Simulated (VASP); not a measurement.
**Ba5Na4Al2O10: single point with PBE**

System: Ba5Na4Al2O10.

```xyz
21
Lattice="6.9327 -0.0766 0.0671 -0.0766 7.2143 -0.0555 0.0671 -0.0555 6.7389" Properties=species:S:1:pos:R:3 pbc="T T T"
Ba    4.8080    7.0704    0.9062
Ba    2.7393    4.4806    5.8869
Ba    6.3431    5.3496    4.9860
Ba    2.8062    1.2007    4.4897
Ba    6.6946    1.4797    4.4446
O     7.6903    1.3234    2.2048
O     5.0397    2.7471    6.0899
O     0.8642    3.6277    3.9278
O     2.9223    3.8433    2.5882
O     1.6097    6.3328    3.7088
O     4.1715   -1.3694    4.7051
O     4.5472    1.3252    2.8107
O     2.4924    7.4910    0.0942
O     0.7549    5.1503    1.0593
O    -0.1054    7.6505    6.5008
Al    1.1085    0.1915    0.8839
Al    1.6887    4.9310    2.5593
Na    5.3122    3.2718    1.4820
Na    0.4932    2.6686    7.1674
Na    3.0687    1.9865    1.4466
Na    4.6019    2.9836    3.9200
```

* Program: VASP 6.6.1
* Task: single point
* Functional: PBE
* Potentials or basis: VASP PAW PBE potentials, release 64 (Ba_sv, O, Al, Na_sv)
* Cutoff: 970 eV
* k mesh: 1 × 1 × 1
* Occupations: fermi-dirac, width 0.2111 eV
* Spin: no spin polarisation

* Pressure: 12.1 GPa
* Largest force: 4.237 eV/Å

Forces in eV/Å, atoms in the order of the input:
```
Ba  -0.973 -1.550  1.516
Ba  -0.522  1.030 -0.818
Ba   1.280 -0.189  0.566
Ba   0.054 -2.231  0.017
Ba  -1.189 -1.104 -1.263
O    0.947 -0.825 -1.086
O   -0.511  0.486  0.075
O   -0.452  0.709  0.452
O    3.578 -0.980 -1.666
O   -1.034 -0.481 -1.095
O    0.645  0.509  0.376
O    0.921 -0.400 -0.268
O    2.415  0.015 -0.947
O   -0.104  1.013 -0.132
O   -0.725  0.258 -2.800
Al  -0.538 -1.806  3.795
Al  -2.022  0.469  2.855
Na  -0.334  0.443  0.284
Na  -0.157  0.534 -0.002
Na  -0.968  0.849  0.048
Na  -0.311  3.252  0.094
```

Stress tensor (GPa, compression positive):
```
20.04 -1.35 -2.05
-1.35  8.21  1.41
-2.05  1.41  8.14
```

Levels at points of the mesh, in eV from the Fermi level:
| k point | band 72 | band 73 | band 74 | band 75 | band 76 | band 77 | band 78 | band 79 | band 80 | band 81 |
| --- | --- | --- | --- | --- | --- | --- | --- | --- | --- | --- |
| (0.00, 0.00, 0.00) | -1.65 | -1.59 | -1.47 | -1.19 | -0.80 | 0.75 | 1.91 | 2.71 | 2.92 | 3.10 |

Wall time 2.1 min on 1 thread of Intel(R) Xeon(R) 6975P-C (Granite Rapids), with other jobs on the host, peak memory 0.76 GiB.

Caveat: the k points lie up to 0.93 Å⁻¹ apart; the atoms stand as in a frame of molecular dynamics; spin-orbit coupling is left out, which moves the levels of the heavy elements.

Follow-up:

There is a fault in the input of the VASP run above. LREAL = Auto evaluates the projectors on a real-space grid. That approximation is meant to save time in large cells, and LREAL = .FALSE. avoids its error.

So the calculation was run again with this line in the INCAR, all else as before:

```
LREAL = .FALSE.
```

|  | first run | second run |
| --- | --- | --- |
| pressure (GPa) | 12.13 | 12.24 |
| largest force on an atom (eV/Å) | 4.237 | 4.236 |

Here the values hardly move, which could only be known by checking.

Both runs used VASP 6.6.1, the later one in a build with local bug fixes that don't change this comparison. The second took 112 s on one core of an Intel Xeon 6975P-C, on a shared host.

Command line:

```sh
cat potpaw_PBE.64/Ba_sv/POTCAR potpaw_PBE.64/O/POTCAR potpaw_PBE.64/Al/POTCAR potpaw_PBE.64/Na_sv/POTCAR > POTCAR
mpirun -np 1 vasp_gam > vasp.out
```
